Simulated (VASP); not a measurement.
# Vibrations of Te at several levels of theory, part 2 of 3

Aim: the vibrations of Te at the zone centre, at several levels of theory. The starting structure is a measured crystal structure from the Crystallography Open Database.

VASP 6.6.1.

## (2) Modes with LDA (continued)

Level of this step: LDA; plane waves and PAW (Te) (VASP).

From OUTCAR (step 2):

```text
ion  position               nearest neighbor table
   1  0.713  0.713  0.000-   2 2.91   3 2.91   2 3.31   3 3.31   3 3.31   2 3.31
   2  0.000  0.287  0.667-   1 2.91   3 2.91   1 3.31   1 3.31   3 3.31   3 3.31
   3  0.287  0.000  0.333-   1 2.91   2 2.91   1 3.31   1 3.31   2 3.31   2 3.31

  LATTYP: Found a hexagonal cell.
 ALAT       =     4.2762251308
 C/A-ratio  =     1.3875669300

 Subroutine GETGRP returns: Found  6 space group operations
 (whereof  2 operations were pure point group operations)

The static configuration has the point symmetry C_2 .
 The point group associated with its full space group is D_3 .

 Found     50 irreducible k-points:

   k-points           NKPTS =     50   k-points in BZ     NKDIM =     50   number of bands    NBANDS=     15

   dimension x,y,z NGX =    30 NGY =   30 NGZ =   42
   dimension x,y,z NGXF=    60 NGYF=   60 NGZF=   84

   ENCUT  =  450.0 eV  33.07 Ry    5.75 a.u.   7.40  7.40 10.26*2*pi/ulx,y,z

   NELECT =      18.0000    total number of electrons

 k-points in reciprocal lattice and weights: Automatic mesh
   0.00000000  0.00000000  0.00000000       0.003
   0.12500000  0.00000000  0.00000000       0.016
   0.25000000  0.00000000  0.00000000       0.016
   0.37500000  0.00000000  0.00000000       0.016
   0.50000000  0.00000000  0.00000000       0.008
   0.12500000  0.12500000  0.00000000       0.016
   0.25000000  0.12500000  0.00000000       0.031
   0.37500000  0.12500000  0.00000000       0.031
   0.25000000  0.25000000  0.00000000       0.016
[...]
0.25000000  0.25000000  0.50000000       0.016
   0.37500000  0.25000000  0.50000000       0.016

 average (electrostatic) potential at core
       1 -88.9444       2 -88.9444       3 -88.9444

  Total        0.0028022      0.0028022      0.0018622      0.0000000      0.0000000      0.0000000
  in kB        0.0477796      0.0477796      0.0317520      0.0000000      0.0000000      0.0000000
  external PRESSURE =       0.0424371 kB  Pullay stress =       0.0000000 kB

  energy-cutoff  :      450.00
  volume of cell :       93.97
      direct lattice vectors                 reciprocal lattice vectors
     4.276225131  0.000000000  0.000000000     0.233851112  0.135014002  0.000000000
    -2.138112565  3.703319596  0.000000000     0.000000000  0.270028004  0.000000000
     0.000000000  0.000000000  5.933548577     0.000000000  0.000000000  0.168533212

 POSITION                                       TOTAL-FORCE (eV/Angst)
 -----------------------------------------------------------------------------------
      1.52372      2.63917      0.00000        -0.000262     -0.000453      0.000000
     -0.61439      1.06415      3.95570        -0.000262      0.000453      0.000000
      1.22878      0.00000      1.97785         0.000523      0.000000     -0.000000
 -----------------------------------------------------------------------------------
    total drift:                               -0.000000     -0.000000      0.000000

 MACROSCOPIC STATIC DIELECTRIC TENSOR (including local field effects in DFT)
 ------------------------------------------------------
          75.045125     0.000000     0.000000
           0.000000    75.045125     0.000000
          -0.000000     0.000000   128.983251
 ------------------------------------------------------

 PIEZOELECTRIC TENSOR (including local field effects)  for field in x, y, z        (C/m^2)
          XX          YY          ZZ          XY          YZ          ZX
  --------------------------------------------------------------------------------
  x    -0.54584     0.54584     0.00000     0.00000     0.23710     0.00000
  y     0.00000    -0.00000    -0.00000     0.54584     0.00000    -0.23710
  z     0.00000     0.00000     0.00000    -0.00000     0.00000    -0.00000

 BORN EFFECTIVE CHARGES (including local field effects) (in |e|, cummulative output)
 ---------------------------------------------------------------------------------
 ion    1
    1    -1.96473     3.40301     3.98710
    2     3.40301     1.96473    -2.30195
    3     4.65888    -2.68981    -0.00000
 ion    2
    1    -1.96473    -3.40301    -3.98710
    2    -3.40301     1.96473    -2.30195
    3    -4.65888    -2.68981    -0.00000
 ion    3
    1     3.92946    -0.00000     0.00000
    2    -0.00000    -3.92946     4.60391
    3     0.00000     5.37961    -0.00000

 Eigenvectors and eigenvalues of the dynamical matrix
 ----------------------------------------------------

   1 f  =    3.794128 THz    23.839210 2PiTHz  126.558490 cm-1    15.691246 meV
             X         Y         Z           dx          dy          dz
      1.523724  2.639168  0.000000    -0.042150    0.091378   -0.655669
     -0.614388  1.064152  3.955699    -0.058432   -0.082022    0.730832
      1.228776  0.000000  1.977850     0.099878   -0.009422   -0.075163

   2 f  =    3.794128 THz    23.839210 2PiTHz  126.558490 cm-1    15.691246 meV
             X         Y         Z           dx          dy          dz
      1.523724  2.639168  0.000000    -0.091422   -0.041681   -0.465342
     -0.614388  1.064152  3.955699     0.081978   -0.057962   -0.335155
      1.228776  0.000000  1.977850     0.009378    0.100347    0.800497

   3 f  =    2.889835 THz    18.157368 2PiTHz   96.394517 cm-1    11.951392 meV
             X         Y         Z           dx          dy          dz
      1.523724  2.639168  0.000000    -0.288675   -0.500000    0.000000
     -0.614388  1.064152  3.955699    -0.288675    0.500000   -0.000000
      1.228776  0.000000  1.977850     0.577350    0.000000   -0.000000

   4 f  =    2.671688 THz    16.786709 2PiTHz   89.117909 cm-1    11.049208 meV
             X         Y         Z           dx          dy          dz
      1.523724  2.639168  0.000000    -0.500000    0.288675   -0.000032
     -0.614388  1.064152  3.955699     0.500000    0.288675   -0.000032
      1.228776  0.000000  1.977850    -0.000000   -0.577350   -0.000032

   5 f  =    2.428636 THz    15.259567 2PiTHz   81.010563 cm-1    10.044025 meV
             X         Y         Z           dx          dy          dz
      1.523724  2.639168  0.000000    -0.501123   -0.268836    0.074975
     -0.614388  1.064152  3.955699     0.483097   -0.300095    0.067156
      1.228776  0.000000  1.977850     0.018059    0.567895   -0.142131

   6 f  =    2.428636 THz    15.259567 2PiTHz   81.010563 cm-1    10.044025 meV
             X         Y         Z           dx          dy          dz
      1.523724  2.639168  0.000000    -0.268145    0.501145    0.120832
     -0.614388  1.064152  3.955699    -0.299404   -0.483075   -0.125347
      1.228776  0.000000  1.977850     0.568585   -0.018037    0.004514

   7 f/i=    0.000146 THz     0.000917 2PiTHz    0.004870 cm-1     0.000604 meV
             X         Y         Z           dx          dy          dz
      1.523724  2.639168  0.000000     0.000027   -0.000016   -0.577350
     -0.614388  1.064152  3.955699    -0.000027   -0.000016   -0.577350
      1.228776  0.000000  1.977850    -0.000000    0.000032   -0.577350

   8 f/i=    0.002124 THz     0.013346 2PiTHz    0.070854 cm-1     0.008785 meV
             X         Y         Z           dx          dy          dz
      1.523724  2.639168  0.000000    -0.571680    0.082251    0.000384
     -0.614388  1.064152  3.955699    -0.571606    0.081738   -0.000325
      1.228776  0.000000  1.977850    -0.571199    0.082058   -0.000059

   9 f/i=    0.002124 THz     0.013346 2PiTHz    0.070854 cm-1     0.008785 meV
             X         Y         Z           dx          dy          dz
      1.523724  2.639168  0.000000     0.081780    0.571310    0.000154
     -0.614388  1.064152  3.955699     0.082293    0.571384    0.000255
      1.228776  0.000000  1.977850     0.081973    0.571791   -0.000409

 MACROSCOPIC STATIC DIELECTRIC TENSOR IONIC CONTRIBUTION
 ------------------------------------------------------
          41.810313     0.000000     0.000000
           0.000000    41.810313    -0.000000
           0.000000    -0.000000    44.864457
 ------------------------------------------------------

 ELASTIC MODULI CONTR FROM IONIC RELAXATION (kBar)
 Direction    XX          YY          ZZ          XY          YZ          ZX
 --------------------------------------------------------------------------------
 XX        -183.5065    -58.0340   -155.3898     -0.0000    -92.7914     -0.0000
 YY         -58.0340   -183.5065   -155.3898     -0.0000     92.7914      0.0000
 ZZ        -155.3898   -155.3898   -199.9333     -0.0000     -0.0000     -0.0000
 XY          -0.0000     -0.0000     -0.0000    -62.9649      0.0000    -91.2625
 YZ         -92.7914     92.7914     -0.0000      0.0000   -150.0200     -0.0000
 ZX          -0.0000      0.0000     -0.0000    -91.2625     -0.0000   -145.0632
 --------------------------------------------------------------------------------

 PIEZOELECTRIC TENSOR IONIC CONTR  for field in x, y, z        (C/m^2)
          XX          YY          ZZ          XY          YZ          ZX
  --------------------------------------------------------------------------------
  x    -0.91809     0.91809    -0.00000     0.00000    -0.80903    -0.00000
  y     0.00000    -0.00000     0.00000     0.91809     0.00000     0.79687
  z    -0.00000    -0.00000    -0.00000     0.09530     0.00000     0.00000
```

Energies printed during the response cycles are not total energies of the cell.

LDA: the zone-centre modes are E (2) 126.6, A1 96.4, A2 89.1, E (1) 81.0 cm⁻¹.

## (3) Modes with LDA at the measured cell

The atoms were first relaxed in the fixed cell, in a run that isn't shown.

File INCAR:

```
SYSTEM = Te
PREC = Accurate
ENCUT = 450
EDIFF = 1E-08
NELM = 100
ISMEAR = 0
SIGMA = 0.03
LREAL = .FALSE.
ALGO = Normal
GGA = CA
NBANDS = 15
LORBIT = 11
LWAVE = .FALSE.
LCHARG = .FALSE.
KPAR = 4
IBRION = 8
LEPSILON = .TRUE.
LPEAD = .TRUE.
ISIF = 2
```

File POSCAR:

```
Te
1.0
    4.4572000000      0.0000000000      0.0000000000
   -2.2286000000      3.8600484297      0.0000000000
    0.0000000000      0.0000000000      5.9290000000
Te
3
Direct
    0.7279789033      0.7279789033      0.0000000000
    0.0000000000      0.2720210967      0.6666666667
    0.2720210967      0.0000000000      0.3333333333
```

File KPOINTS:

```
Automatic mesh
0
Gamma
8 8 6
0 0 0
```

The projector-augmented-wave data sets are Te (LDA family, release 64).

Run with:

```console
$ mpirun -np 4 vasp_std
```

The log of the run:

```text
[... set-up lines as in an earlier step ...]
 entering main loop
       N       E                     dE             d eps       ncg     rms          rms(c)
DAV:   1     0.691318755117E+02    0.69132E+02   -0.59054E+03  1500   0.849E+02
DAV:   2    -0.658611792467E+01   -0.75718E+02   -0.72178E+02  1984   0.136E+02
DAV:   3    -0.113067216448E+02   -0.47206E+01   -0.46949E+01  1731   0.386E+01
DAV:   4    -0.113961281173E+02   -0.89406E-01   -0.89391E-01  2323   0.628E+00
[...]
DAV:  11    -0.113478568607E+02    0.14435E-06   -0.29517E-06  2165   0.107E-02    0.353E-03
DAV:  12    -0.113478568130E+02    0.47713E-07   -0.33743E-07  1857   0.340E-03    0.135E-03
DAV:  13    -0.113478568188E+02   -0.58617E-08   -0.25820E-08  1927   0.101E-03
   1 F= -.11347857E+02 E0= -.11347857E+02  d E =-.999604E-16
 Linear response reoptimize wavefunctions to high precision
DAV:   1    -0.113478568184E+02    0.43440E-09   -0.40125E-09  1905   0.427E-04
DAV:   2    -0.113478568185E+02   -0.73783E-10   -0.43366E-10  1135   0.145E-04
 Linear response to external field (no local field effect), progress :
[...]
RMM:  11    -0.472537029394E-01   -0.68410E-08   -0.53492E-09 10505   0.168E-05    0.103E-05
 first order change of Fermi-energy   0.15898E+00
 force on displaced ion       1 direction 1 :  -2.443  -0.253  -0.549
 Born effective charge ion    1 direction 1 :  -1.437   2.393   2.820
 Linear response progress:
  Degree of freedom:   2/  2
       N       E                     dE             d eps       ncg     rms          rms(c)
RMM:   1    -0.579613097550E-01   -0.57961E-01    0.41030E-02 14143   0.107E+00
RMM:   2    -0.550634417477E-01    0.28979E-02   -0.29414E-03  9276   0.303E-01    0.210E-01
RMM:   3    -0.548568746948E-01    0.20657E-03   -0.37442E-04  9751   0.876E-02    0.139E-01
RMM:   4    -0.548071473511E-01    0.49727E-04   -0.16741E-05  9946   0.243E-02    0.684E-02
[...]
RMM:   9    -0.547893540960E-01   -0.13278E-06   -0.46591E-08 10461   0.996E-05    0.469E-05
RMM:  10    -0.547893948256E-01   -0.40730E-07   -0.42092E-08 10636   0.410E-05    0.104E-05
RMM:  11    -0.547893967202E-01   -0.18946E-08    0.96966E-09 10804   0.207E-05    0.248E-06
 first order change of Fermi-energy  -0.27272E-04
 force on displaced ion       1 direction 3 :  -0.548   0.320  -4.819
 Born effective charge ion    1 direction 3 :   2.282  -1.279  -0.005
 Born effective charges drift removed
 Linear response finished
```

Wall time 6.9 min (4 MPI ranks of AMD EPYC 7R43, shared host); peak memory 2.6 GiB.

Parts of OUTCAR (step 3):

```text
  Total       -1.4415837     -1.4415837     -1.4382350      0.0000000     -0.0000000     -0.0000000
  in kB      -22.6419659    -22.6419659    -22.5893700      0.0000000     -0.0000000     -0.0000000
  external PRESSURE =     -22.6244339 kB  Pullay stress =       0.0000000 kB

 POSITION                                       TOTAL-FORCE (eV/Angst)
 -----------------------------------------------------------------------------------
      1.62237      2.81003      0.00000        -0.000448     -0.000776     -0.000000
     -0.60623      1.05001      3.95267        -0.000448      0.000776     -0.000000
      1.21245      0.00000      1.97633         0.000896     -0.000000      0.000000
 -----------------------------------------------------------------------------------
    total drift:                                0.000000     -0.000000      0.000000

 MACROSCOPIC STATIC DIELECTRIC TENSOR (including local field effects in DFT)
 ------------------------------------------------------
          38.902463    -0.000000    -0.000000
           0.000000    38.902463     0.000000
           0.000000    -0.000000    62.021329
 ------------------------------------------------------

 MACROSCOPIC STATIC DIELECTRIC TENSOR IONIC CONTRIBUTION
 ------------------------------------------------------
          18.822811     0.000000    -0.000000
           0.000000    18.822811     0.000000
           0.000000     0.000000    16.786514
 ------------------------------------------------------

[... 1 part as in an earlier step ...]

[... 1 further part left out ...]
```

With LDA at the measured cell the modes are E (2) 127.8, A1 104.5, A2 84.7, E (1) 81.1 cm⁻¹; the largest shift is +8.1 cm⁻¹, in A1, from LDA.

## (4) Modes with PBEsol

PBEsol restores the gradient expansion of exchange and is tuned for the cells of solids. The cell comes from a relaxation at this level, not shown (96.05 Å³).

INCAR: that of step 3 with these lines changed.

```diff
@@ -9,3 +9,3 @@
 ALGO = Normal
-GGA = CA
+GGA = PS
 NBANDS = 15
```

File POSCAR:

```
Te
1.0
    4.3139037255      0.0000000000      0.0000000000
   -2.1569518628      3.7359502157      0.0000000000
    0.0000000000      0.0000000000      5.9595032787
Te
3
Direct
    0.7148897325      0.7148897325      0.0000000000
    0.0000000000      0.2851102675      0.6666666667
    0.2851102675      0.0000000000      0.3333333333
```

KPOINTS is that of step 3.

PAW data sets: Te (PBE family, release 64).

Run with:

```console
$ mpirun -np 4 vasp_std
```

The log of the run:

```text
[banner, memory and clock lines left out]
running    4 mpi-ranks, on    1 nodes
[...]
|                                                                             |
|               ----> ADVICE to this user running VASP <----                  |
|                                                                             |
|     You enforced a specific xc type in the INCAR file but a different       |
|     [... a line on the potential file left out ...]
|     I HOPE YOU KNOW WHAT YOU ARE DOING!                                     |
|                                                                             |

 LDA part: xc-table for (Slater+PW92), standard interpolation
 POSCAR, INCAR and KPOINTS ok, starting setup
[...]
entering main loop
       N       E                     dE             d eps       ncg     rms          rms(c)
DAV:   1     0.673134948825E+02    0.67313E+02   -0.60541E+03  1500   0.861E+02
DAV:   2    -0.625317203351E+01   -0.73567E+02   -0.70084E+02  2022   0.134E+02
[...]
RMM:  12    -0.452277717752E-01   -0.38944E-08    0.87391E-10  9657   0.397E-06    0.211E-06
 first order change of Fermi-energy   0.16687E+00
 force on displaced ion       1 direction 1 :  -2.349  -0.115  -0.362
 Born effective charge ion    1 direction 1 :  -1.940   3.167   4.317
 Linear response progress:
  Degree of freedom:   2/  2
       N       E                     dE             d eps       ncg     rms          rms(c)
RMM:   1    -0.575393663110E-01   -0.57539E-01    0.45236E-02 14214   0.107E+00
RMM:   2    -0.547198753687E-01    0.28195E-02   -0.28723E-03  9299   0.301E-01    0.244E-01
RMM:   3    -0.544667498349E-01    0.25313E-03   -0.49993E-04  9688   0.942E-02    0.171E-01
RMM:   4    -0.544229045377E-01    0.43845E-04   -0.12190E-05  9830   0.236E-02    0.858E-02
[...]
RMM:  10    -0.544110039136E-01   -0.77644E-07   -0.14632E-08 10544   0.383E-05    0.146E-05
RMM:  11    -0.544110154124E-01   -0.11499E-07    0.39115E-09 10510   0.107E-05    0.342E-06
RMM:  12    -0.544110115796E-01    0.38327E-08    0.54887E-09 10103   0.372E-06    0.123E-06
 first order change of Fermi-energy  -0.13927E-04
 force on displaced ion       1 direction 3 :  -0.359   0.210  -4.836
 Born effective charge ion    1 direction 3 :   3.690  -2.014  -0.008
 Born effective charges drift removed
 Linear response finished
```

It took 7 min on 4 MPI ranks; peak memory 2.5 GiB; 28 min of CPU time.

Parts of OUTCAR (step 4):

```text
  Total        0.0021600      0.0021600      0.0042794     -0.0000000      0.0000000     -0.0000000
  in kB        0.0360318      0.0360318      0.0713862     -0.0000000      0.0000000     -0.0000000
  external PRESSURE =       0.0478166 kB  Pullay stress =       0.0000000 kB

 POSITION                                       TOTAL-FORCE (eV/Angst)
 -----------------------------------------------------------------------------------
      1.54198      2.67079      0.00000        -0.000667     -0.001154      0.000000
     -0.61497      1.06516      3.97300        -0.000667      0.001154      0.000000
      1.22994      0.00000      1.98650         0.001333     -0.000000     -0.000000
 -----------------------------------------------------------------------------------
    total drift:                                0.000000     -0.000000     -0.000000

 MACROSCOPIC STATIC DIELECTRIC TENSOR (including local field effects in DFT)
 ------------------------------------------------------
          67.030577    -0.000000    -0.000000
          -0.000000    67.030577     0.000000
           0.000000     0.000000   113.822214
 ------------------------------------------------------

 MACROSCOPIC STATIC DIELECTRIC TENSOR IONIC CONTRIBUTION
 ------------------------------------------------------
          37.898352    -0.000000    -0.000000
          -0.000000    37.898352     0.000000
          -0.000000    -0.000000    38.789897
 ------------------------------------------------------

[... 1 part as in an earlier step ...]

[... 1 further part left out ...]
```

With PBEsol the modes are E (2) 125.9, A1 97.1, A2 88.0, E (1) 80.4 cm⁻¹; the largest shift is -1.1 cm⁻¹, in A2, from LDA.

## Going back: too coarse a k mesh for the dielectric tensor

The dielectric tensor of the phonon run in step 3 comes from a 8×8×6 mesh. It converges far more slowly with the k mesh than the energy does, because the transitions with the least energy weigh most and often lie in a small part of the zone. VASP doesn't warn of that, so only denser meshes can show it.

The rerun has a denser mesh (without the modes, to save time). Changes to INCAR:

```diff
-KPAR = 4
-IBRION = 8
```

KPOINTS:

```
Automatic mesh
0
Gamma
32 32 24
0 0 0
```

VASP rounds the bands to 16 for these ranks. Before and after:

| run | k mesh | ε∞ xx | ε∞ zz | wall time |
| --- | --- | --- | --- | --- |
| first run | 8×8×6 | 38.902 | 62.021 | 6.9 min |
| the same again | 8×8×6 | 38.902 | 62.021 | 70 s (on 32 ranks) |
| test | 12×12×9 | 41.820 | 64.969 | 1.7 min (on 32 ranks) |
| test | 16×16×12 | 48.206 | 67.976 | 4 min (on 32 ranks) |
| rerun | 32×32×24 | 45.329 | 70.202 | 89 min |

The series hasn't fully settled: in its last step ε∞ xx goes from 48.206 to 45.329 (-6.0 %) and ε∞ zz goes from 67.976 to 70.202 (+3.3 %), so the rerun's values aren't final. The first run was on 4 MPI ranks of AMD EPYC 7R43 (Zen 3), shared host. The new runs used another build of VASP 6.6.1, and the rerun was on 4 MPI ranks of AMD EPYC (Zen 4) in a virtual machine, shared host.

ε∞ xx goes from 38.902 to 45.329 (+16.5 %) and ε∞ zz goes from 62.021 to 70.202 (+13.2 %). The new values replace the first ones. Whatever else rests on the first run is still printed as it gave it, and may be off too.

(Part 2 of 3 ends here.)

[Lines on the potential files, build, host, timing and source positions are cut from VASP's logs without a mark.]

[Logs are printed without paths, hosts, clocks, repeated set-up lines and the standing remarks that a program may print on its own settings, such as how far it seeks lower states.]

[Hosts, paths, dates, database ids (printed as entryN), source tags and the programs' standing remarks are cut or masked in the printed files.]
